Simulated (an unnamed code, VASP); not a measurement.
# WS2 in two plane-wave programs, part 2 of 2

Aim: how closely do two programs agree when they are given the same cell, functional and k mesh? The cell is taken from a series of runs on this material, whose earlier steps may have relaxed, scaled, displaced or heated it; both programs get it as it stands.

VASP 6.6.1 and the unnamed code, in part a development build.

So far: The structure; the unnamed code: G0W0 gap, PBE.

In doubt: GW ran without a cut-off Coulomb interaction for the vacuum (step 2), so the values of those runs are not to be relied on.

### Step 3. VASP: G0W0 gap, PBE

Level of this step: G0W0 on PBE, no spin polarisation; plane waves and PAW (W_sv_GW, S_GW) (VASP).

The same cell, functional and mesh now go to VASP, with its own data sets.

Lines of VASP's logs that name or quote its potential files are left out.

The run reads the wave functions of an earlier VASP run, which isn't shown here.

File INCAR:

```
SYSTEM = WS2
PREC = Accurate
ENCUT = 340
ISMEAR = 0
SIGMA = 0.01
LREAL = .FALSE.
GGA = PE
NBANDS = 304
LASPH = .TRUE.
ALGO = EVGW0
NELMGW = 1
ENCUTGW = 69
NOMEGA = 64
PRECFOCK = Fast
NBANDSGW = 48
LWAVE = .FALSE.
LCHARG = .FALSE.
```

File POSCAR:

```
WS2
1.0
    3.1560651172      0.0000000000      0.0000000000
   -1.5780325586      2.7332325675      0.0000000000
    0.0000000000      0.0000000000     23.3000000000
W S
3 6
Direct
    0.3333333333      0.6666666667      0.2390902107
    0.6666666667      0.3333333333      0.5000000000
    0.3333333333      0.6666666667      0.7609097893
    0.6666666667      0.3333333333      0.3066690539
    0.6666666667      0.3333333333      0.1714261823
    0.3333333333      0.6666666667      0.5675468482
    0.3333333333      0.6666666667      0.4324531518
    0.6666666667      0.3333333333      0.8285738177
    0.6666666667      0.3333333333      0.6933309461
```

File KPOINTS:

```
Automatic mesh
0
Gamma
9 9 1
0 0 0
```

PAW data sets: W_sv_GW and S_GW (PBE family, release 64).

Run with:

```
$ mpirun -np 16 vasp_std
```

Numbers of over 12 decimals in the logs are rounded to 6 here.

The program printed:

```text
[banner, memory and clock lines left out]
running   16 mpi-ranks, on    1 nodes
 distrk:  each k-point on   16 cores,    1 groups
 distr:  one band on    1 cores,   16 groups

 POSCAR found type information on POSCAR W S
 POSCAR found :  2 types and       9 ions
|                                                                             |
|           W    W    AA    RRRRR   N    N  II  N    N   GGGG   !!!           |
|           W    W   A  A   R    R  NN   N  II  NN   N  G    G  !!!           |
|           W    W  A    A  R    R  N N  N  II  N N  N  G       !!!           |
|           W WW W  AAAAAA  RRRRR   N  N N  II  N  N N  G  GGG   !            |
|           WW  WW  A    A  R   R   N   NN  II  N   NN  G    G                |
|           W    W  A    A  R    R  N    N  II  N    N   GGGG   !!!           |
|                                                                             |
|     For optimal performance we recommend to set                             |
|       NCORE = 2 up to number-of-cores-per-socket                            |
|     NCORE specifies how many cores store one orbital (NPAR=cpu/NCORE).      |
|     This setting can greatly improve the performance of VASP for DFT.       |
|     The default, NCORE=1 might be grossly inefficient on modern             |
|     multi-core architectures or massively parallel machines. Do your [...]  |
|     Unfortunately you need to use the default for GW and RPA                |
|     calculations (for HF NCORE is supported but not extensively tested      |
|     yet).                                                                   |
|                                                                             |

|                                                                             |
|           W    W    AA    RRRRR   N    N  II  N    N   GGGG   !!!           |
|           W    W   A  A   R    R  NN   N  II  NN   N  G    G  !!!           |
|           W    W  A    A  R    R  N N  N  II  N N  N  G       !!!           |
|           W WW W  AAAAAA  RRRRR   N  N N  II  N  N N  G  GGG   !            |
|           WW  WW  A    A  R   R   N   NN  II  N   NN  G    G                |
|           W    W  A    A  R    R  N    N  II  N    N   GGGG   !!!           |
|                                                                             |
|     The default for ENCUTGWSOFT is different in this version of VASP.       |
|     please manually set ENCUTGWSOFT =69 in the INCAR file.                  |
|                                                                             |

 LDA part: xc-table for (Slater+PW92), standard interpolation
 found WAVECAR, reading the header
 POSCAR, INCAR and KPOINTS ok, starting setup
 FFT: planning ... GRIDC
 FFT: planning ... GRID_SOFT
 FFT: planning ... GRID
 reading WAVECAR
 the WAVECAR file was read successfully
 initial charge from wavefunction

 The Fermi energy was updated, please check that it is located mid-gap
 values below the HOMO (VB) or above the LUMO (CB) will cause erroneous energies
 E-fermi :   5.7384

 calculate exact exchange contribution
 the WAVEDER file was read successfully
|                                                                             |
|           W    W    AA    RRRRR   N    N  II  N    N   GGGG   !!!           |
|           W    W   A  A   R    R  NN   N  II  NN   N  G    G  !!!           |
|           W    W  A    A  R    R  N N  N  II  N N  N  G       !!!           |
|           W WW W  AAAAAA  RRRRR   N  N N  II  N  N N  G  GGG   !            |
|           WW  WW  A    A  R   R   N   NN  II  N   NN  G    G                |
|           W    W  A    A  R    R  N    N  II  N    N   GGGG   !!!           |
|                                                                             |
|     Automatic setting of frequency mesh for GW failed. Frequency mesh       |
|     properly not suitable for determining QP energies. Consider             |
|     increasing number of kpoints.                                           |
|                                                                             |

energies w=
    0.000    0.000    0.812    0.000    1.622    0.000    2.429    0.000
    3.231    0.000    4.026    0.000    4.813    0.000    5.591    0.000
    6.360    0.000    7.119    0.000    7.868    0.000    8.606    0.000
    9.334    0.000   10.053    0.000   10.763    0.000   11.464    0.000
   12.158    0.000   12.846    0.000   13.528    0.000   14.206    0.000
   14.881    0.000   15.554    0.000   16.227    0.000   16.902    0.000
   17.579    0.000   18.261    0.000   18.949    0.000   19.645    0.000
   20.352    0.000   21.070    0.000   21.803    0.000   22.554    0.000
   23.324    0.000   24.117    0.000   24.937    0.000   25.787    0.000
   26.670    0.000   27.593    0.000   28.560    0.000   29.577    0.000
   30.652    0.000   31.792    0.000   33.007    0.000   34.308    0.000
   35.708    0.000   37.222    0.000   38.868    0.000   40.670    0.000
   42.654    0.000   44.853    0.000   47.310    0.000   50.077    0.000
   53.221    0.000   56.829    0.000   61.017    0.000   65.940    0.000
   71.812    0.000   78.939    0.000   87.772    0.000   98.997    0.000
  113.730    0.000  133.892    0.000  163.117    0.000  209.196    0.000
 responsefunction array rank=     272
 LDA part: xc-table for (Slater+PW92), standard interpolation

 allocating   4 responsefunctions rank=   272
 shmem allocating  64 responsefunctions rank=   272
 response function shared by NCSHMEM nodes    1
 Doing            4  frequencies on each core in blocks of           64
NQ=   1    0.0000    0.0000    0.0000,
|.........|.........|.........|.........|.........|.........|.........|.........
 performed       2024000 updates of chi_q(r,r)
 total number of BLAS operations       1086.43 Gflops
NQ=   2    0.1111    0.0000    0.0000,
|.........|.........|.........|.........|.........|.........|.........|.........
 performed       5274000 updates of chi_q(r,r)
 total number of BLAS operations       2698.56 Gflops
NQ=   3    0.2222   -0.0000    0.0000,
|.........|.........|.........|.........|.........|.........|.........|.........
 performed       8524000 updates of chi_q(r,r)
 total number of BLAS operations       4349.77 Gflops
NQ=   4    0.3333    0.0000    0.0000,
|.........|.........|.........|.........|.........|.........|.........|.........
 performed      11774000 updates of chi_q(r,r)
 total number of BLAS operations       6027.29 Gflops
NQ=   5    0.4444   -0.0000    0.0000,
|.........|.........|.........|.........|.........|.........|.........|.........
 performed      15024000 updates of chi_q(r,r)
 total number of BLAS operations       7894.83 Gflops
NQ=   6    0.1111    0.1111    0.0000,
|.........|.........|.........|.........|.........|.........|.........|.........
 performed      18536000 updates of chi_q(r,r)
 total number of BLAS operations       9794.59 Gflops
NQ=   7    0.2222    0.1111    0.0000,
|.........|.........|.........|.........|.........|.........|.........|.........
 performed      22574000 updates of chi_q(r,r)
 total number of BLAS operations      11928.33 Gflops
NQ=   8    0.3333    0.1111    0.0000,
|.........|.........|.........|.........|.........|.........|.........|.........
 performed      26612000 updates of chi_q(r,r)
 total number of BLAS operations      14179.88 Gflops
NQ=   9    0.4444    0.1111    0.0000,
|.........|.........|.........|.........|.........|.........|.........|.........
 performed      30124000 updates of chi_q(r,r)
 total number of BLAS operations      16228.59 Gflops
NQ=  10    0.2222    0.2222    0.0000,
|.........|.........|.........|.........|.........|.........|.........|.........
 performed      33636000 updates of chi_q(r,r)
 total number of BLAS operations      18157.68 Gflops
NQ=  11    0.3333    0.2222    0.0000,
|.........|.........|.........|.........|.........|.........|.........|.........
 performed      37674000 updates of chi_q(r,r)
 total number of BLAS operations      20477.98 Gflops
NQ=  12    0.3333    0.3333    0.0000,
|.........|.........|.........|.........|.........|.........|.........|.........
 performed      40019000 updates of chi_q(r,r)
 total number of BLAS operations      21785.76 Gflops
 resolving degeneracies of screened two electron integrals

 calculate QP shifts <psi_nk| G(iteration)W_0 |psi_nk>: iteration 1
 entering main loop
```

Hardware: 16 MPI ranks of Intel Xeon 6975P-C (Granite Rapids), shared host.

From OUTCAR (step 3):

```text
ion  position               nearest neighbor table
   1  0.333  0.667  0.239-   4 2.41   4 2.41   4 2.41   5 2.41   5 2.41   5 2.41
   2  0.667  0.333  0.500-   6 2.41   7 2.41   6 2.41   7 2.41   6 2.41   7 2.41
   3  0.333  0.667  0.761-   9 2.41   9 2.41   9 2.41   8 2.41   8 2.41   8 2.41
   4  0.667  0.333  0.307-   1 2.41   1 2.41   1 2.41
   5  0.667  0.333  0.171-   1 2.41   1 2.41   1 2.41
   6  0.333  0.667  0.568-   2 2.41   2 2.41   2 2.41
   7  0.333  0.667  0.432-   2 2.41   2 2.41   2 2.41
   8  0.667  0.333  0.829-   3 2.41   3 2.41   3 2.41
   9  0.667  0.333  0.693-   3 2.41   3 2.41   3 2.41

  LATTYP: Found a hexagonal cell.
 ALAT       =     3.1560651172
 C/A-ratio  =     7.3826106670

 Subroutine GETGRP returns: Found 12 space group operations
 (whereof 12 operations were pure point group operations)

The static configuration has the point symmetry D_3h.

 Found     12 irreducible k-points:

   k-points           NKPTS =     12   k-points in BZ     NKDIM =     81   number of bands    NBANDS=    304

   dimension x,y,z NGX =    20 NGY =   20 NGZ =  140
   dimension x,y,z NGXF=    40 NGYF=   40 NGZF=  280

   ENCUT  =  340.0 eV  24.99 Ry    5.00 a.u.   4.75  4.75 35.03*2*pi/ulx,y,z

   NELECT =      78.0000    total number of electrons

  energy-cutoff  :      340.00
  volume of cell :      200.99
      direct lattice vectors                 reciprocal lattice vectors
     3.156065117  0.000000000  0.000000000     0.316850243  0.182933573  0.000000000
    -1.578032559  2.733232567  0.000000000     0.000000000  0.365867146  0.000000000
     0.000000000  0.000000000 23.300000000     0.000000000  0.000000000  0.042918455

 k-points in reciprocal lattice and weights: Automatic mesh
   0.00000000  0.00000000  0.00000000       0.012
   0.11111111  0.00000000  0.00000000       0.074
   0.22222222 -0.00000000  0.00000000       0.074
   0.33333333  0.00000000  0.00000000       0.074
   0.44444444 -0.00000000  0.00000000       0.074
   0.11111111  0.11111111  0.00000000       0.074
   0.22222222  0.11111111  0.00000000       0.148
   0.33333333  0.11111111  0.00000000       0.148
   0.44444444  0.11111111  0.00000000       0.074
   0.22222222  0.22222222  0.00000000       0.074
   0.33333333  0.22222222  0.00000000       0.148
   0.33333333  0.33333333  0.00000000       0.025

 E-fermi :   5.7384

 QP shifts <psi_nk| G(iteration)W_0 |psi_nk>: iteration 1
 for sc-GW calculations column KS-energies equals QP-energies in previous step
 and V_xc(KS)=  KS-energies - (<T + V_ion + V_H > + <T+V_H+V_ion>^1  + <V_x>^1)
 k-point   1 :       0.0000    0.0000    0.0000
  band No.  KS-energies  QP-energies   sigma(KS)   V_xc(KS)     V^pw_x(r,r')   Z            occupation Imag(sigma)
    ...
     36       3.2182       2.9524     -13.5766     -13.2302     -15.8744       0.7674       2.0000       0.2532
     37       4.1525       4.1083     -14.1150     -14.0576     -15.3319       0.7704       2.0000       0.1743
     38       4.7551       4.7814     -14.6065     -14.6406     -15.7214       0.7702       2.0000       0.1462
     39       5.1208       5.2333     -14.9447     -15.0906     -15.8314       0.7709       2.0000       0.1211
     40       7.4753       8.2826     -13.8851     -14.9305     -10.3288       0.7723       0.0000      -0.2419
     41       7.4753       8.2826     -13.8851     -14.9305     -10.3288       0.7723       0.0000      -0.2419
     42       7.4834       8.3004     -13.8438     -14.9045     -10.3622       0.7702       0.0000      -0.2462
     43       7.4834       8.3004     -13.8438     -14.9045     -10.3622       0.7702       0.0000      -0.2462
    ...

 k-point   2 :       0.1111    0.0000    0.0000
  band No.  KS-energies  QP-energies   sigma(KS)   V_xc(KS)     V^pw_x(r,r')   Z            occupation Imag(sigma)
    ...
     36       3.5442       3.3458     -13.8910     -13.6329     -16.0439       0.7687       2.0000       0.2276
     37       4.1284       4.1002     -14.3001     -14.2634     -15.5595       0.7691       2.0000       0.1759
     38       4.5478       4.5693     -14.6486     -14.6766     -15.8696       0.7689       2.0000       0.1572
     39       4.7534       4.8384     -14.8271     -14.9375     -15.8750       0.7702       2.0000       0.1388
     40       7.1626       7.8828     -13.4987     -14.4342     -10.1514       0.7698       0.0000      -0.2411
     41       7.2340       7.9802     -13.5234     -14.4938     -10.1562       0.7690       0.0000      -0.2472
     42       7.3241       8.1033     -13.6369     -14.6467     -10.1624       0.7716       0.0000      -0.2464
     43       7.3513       8.1053     -13.8758     -14.8595     -10.5569       0.7666       0.0000      -0.2453
    ...

 k-point   3 :       0.2222   -0.0000    0.0000
  band No.  KS-energies  QP-energies   sigma(KS)   V_xc(KS)     V^pw_x(r,r')   Z            occupation Imag(sigma)
    ...
     36       3.2952       3.0751     -13.8308     -13.5431     -16.1727       0.7653       2.0000       0.2455
     37       3.7819       3.7688     -14.4987     -14.4817     -15.9229       0.7671       2.0000       0.1946
     38       3.8613       3.8473     -14.5682     -14.5500     -15.9852       0.7667       2.0000       0.1916
     39       3.8716       3.8796     -14.5626     -14.5730     -15.9627       0.7682       2.0000       0.1863
     40       6.6232       7.2731     -13.2616     -14.0998      -9.9582       0.7753       0.0000      -0.2165
     41       6.8923       7.5867     -13.3661     -14.2645     -10.0155       0.7728       0.0000      -0.2327
     42       7.0708       7.8216     -14.1041     -15.0815     -10.7488       0.7681       0.0000      -0.2364
     43       7.1738       7.9550     -14.1475     -15.1676     -10.7714       0.7658       0.0000      -0.2468
    ...

 k-point   4 :       0.3333    0.0000    0.0000
  band No.  KS-energies  QP-energies   sigma(KS)   V_xc(KS)     V^pw_x(r,r')   Z            occupation Imag(sigma)
    ...
     36       3.0550       2.9379     -14.5856     -14.4329     -16.8354       0.7664       2.0000       0.2383
     37       3.2086       3.1175     -14.0699     -13.9515     -15.7247       0.7688       2.0000       0.2284
     38       3.3490       3.2646     -14.2363     -14.1264     -15.8757       0.7680       2.0000       0.2228
     39       3.4323       3.3790     -14.3186     -14.2492     -15.9311       0.7691       2.0000       0.2137
     40       6.9252       7.6177     -13.7436     -14.6398     -10.1928       0.7727       0.0000      -0.2408
     41       7.1069       7.9037     -14.7825     -15.8238     -11.1674       0.7652       0.0000      -0.2539
     42       7.1697       7.9020     -13.7914     -14.7433     -10.1978       0.7693       0.0000      -0.2576
     43       7.1798       8.0011     -14.8014     -15.8769     -11.1894       0.7636       0.0000      -0.2612
    ...

[... 4 further parts left out ...]
```

### Step 4. Differences

Known differences besides the potentials themselves: fixed occupations in the unnamed code, narrow Gaussian smearing in VASP; the cutoff is 420 eV in the unnamed code and 340 eV in VASP; the unnamed code integrates over frequency by contour deformation, VASP on a grid of NOMEGA points; the unnamed code's G0W0 levels solve the quasiparticle equation, VASP's are linearised. Total energies have different zeros and are not compared.

Compared:

```csv
quantity,unnamed code,VASP,difference
G0W0 gap on the mesh (eV),1.66,1.75,-0.10
Kohn-Sham gap under it (eV),1.24,1.24,0.00
```

VASP's log warns that its frequency grid doesn't suit quasiparticle energies on this mesh. Where the cell holds vacuum, a pressure given here is an average over it and none of the material.

### Step 5. Outcome

| Item | Value |
| --- | --- |
| difference in G0W0 gap on the mesh (G0W0 gap, PBE) | -0.095 eV |

What this shows: The difference in G0W0 gap on the mesh is -0.095 eV (G0W0 gap, PBE). How closely two codes agree says nothing of how well the functional describes the real material.

### Rerun on a finer frequency grid

The log of VASP's run of step 3 flags a fault:

```text
 -----------------------------------------------------------------------------
|                                                                             |
|           W    W    AA    RRRRR   N    N  II  N    N   GGGG   !!!           |
|           W    W   A  A   R    R  NN   N  II  NN   N  G    G  !!!           |
|           W    W  A    A  R    R  N N  N  II  N N  N  G       !!!           |
|           W WW W  AAAAAA  RRRRR   N  N N  II  N  N N  G  GGG   !            |
|           WW  WW  A    A  R   R   N   NN  II  N   NN  G    G                |
|           W    W  A    A  R    R  N    N  II  N    N   GGGG   !!!           |
|                                                                             |
|     Automatic setting of frequency mesh for GW failed. Frequency mesh       |
|     properly not suitable for determining QP energies. Consider             |
|     increasing number of kpoints.                                           |
|                                                                             |
 -----------------------------------------------------------------------------
```

NOMEGA = 64 has to cover frequencies up to 209 eV, and near 10 eV its points are 0.72 eV apart. Its first step, 0.81 eV, is too large beside a starting gap of 1.24 eV. The warning suggests more k points, but the grid itself can be refined on the same mesh. Unless CSHIFT is set, fewer frequencies also mean a wider broadening of the response, and a wide broadening shifts the quasiparticle levels.

The rerun takes more frequencies, sets the end of the grid's dense part (OMEGAMAX), and fixes CSHIFT so that grid and broadening can be tested one at a time. After a fresh ground state and empty bands, the GW step runs with these changes:

```diff
-NOMEGA = 64
+NOMEGA = 384
+MAXMEM = 1400
+OMEGAMAX = 30
+CSHIFT = 0.2
```

MAXMEM only caps each rank's memory. Started by `mpirun -np 16 vasp_std`, it gives these band edges in OUTCAR:

```text
 k-point   1 :       0.0000    0.0000    0.0000
  band No.  KS-energies  QP-energies   sigma(KS)   V_xc(KS)     V^pw_x(r,r')   Z            occupation Imag(sigma)
    ...
     39       5.1208       5.2616     -14.9068     -15.0906     -15.8314       0.7659       2.0000       0.0177
    ...
 k-point   7 :       0.2222    0.1111    0.0000
  band No.  KS-energies  QP-energies   sigma(KS)   V_xc(KS)     V^pw_x(r,r')   Z            occupation Imag(sigma)
    ...
     40       6.3560       6.9084     -13.4041     -14.1207     -10.1026       0.7709       0.0000      -0.0347
```

All runs of the test:

| run | NOMEGA | OMEGAMAX (eV) | CSHIFT (eV) | spacing near 10 eV (eV) | grid warning | gap (eV) |
| --- | --- | --- | --- | --- | --- | --- |
| first run | 64 | default | default | 0.72 | yes | 1.755 |
| the same again | 64 | default | default | 0.72 | yes | 1.755 |
| test | 192 | 30 | 0.4 | 0.30 | no | 1.658 |
| test | 192 | 30 | 0.2 | 0.30 | no | 1.646 |
| rerun | 384 | 30 | 0.2 | 0.15 | no | 1.647 |

Doubling the grid from 192 to 384 points moves the gap by under 1 meV, and the warning is gone. Halving the broadening from 0.4 to 0.2 eV moves it by 12 meV. The rerun is thus converged in the frequency integration to about 0.02 eV. The first run was on 16 MPI ranks of Intel Xeon 6975P-C (Granite Rapids), shared host. The new runs used another build of VASP 6.6.1, on 16 MPI ranks of AMD EPYC (Zen 4) in a virtual machine, shared host.

The quasiparticle gap on this mesh is 1.65 eV, not 1.75 eV: the first grid put it 0.11 eV (7 %) too high. The GW correction to the starting gap is +0.41 eV in place of +0.52 eV. The smallest direct gap goes from 2.48 to 2.38 eV. Any other number that rests on VASP's first quasiparticle levels is still that of the coarse grid. Convergence in the bands, the response cutoff and the k mesh is a separate matter, which this test doesn't settle.

Beside the unnamed code, whose run is unchanged:

| quantity (eV) | unnamed code | VASP, first | VASP, rerun | difference, first | difference, rerun |
| --- | --- | --- | --- | --- | --- |
| G0W0 gap | 1.66 | 1.75 | 1.65 | -0.10 | +0.01 |

The two programs' G0W0 gaps were 0.10 eV apart, and now are 0.01 eV apart. Most of the first difference came from VASP's frequency grid.

[Lines on the potential files, build, host, timing and source positions are cut from VASP's logs without a mark.]

[Logs are printed without paths, hosts, clocks, repeated set-up lines and the standing remarks that a program may print on its own settings, such as how far it seeks lower states.]

[Hosts, paths, dates, database ids (printed as entryN), source tags and the programs' standing remarks are cut or masked in the printed files.]

[VASP runs that did not converge can be left out without a line of their own.]
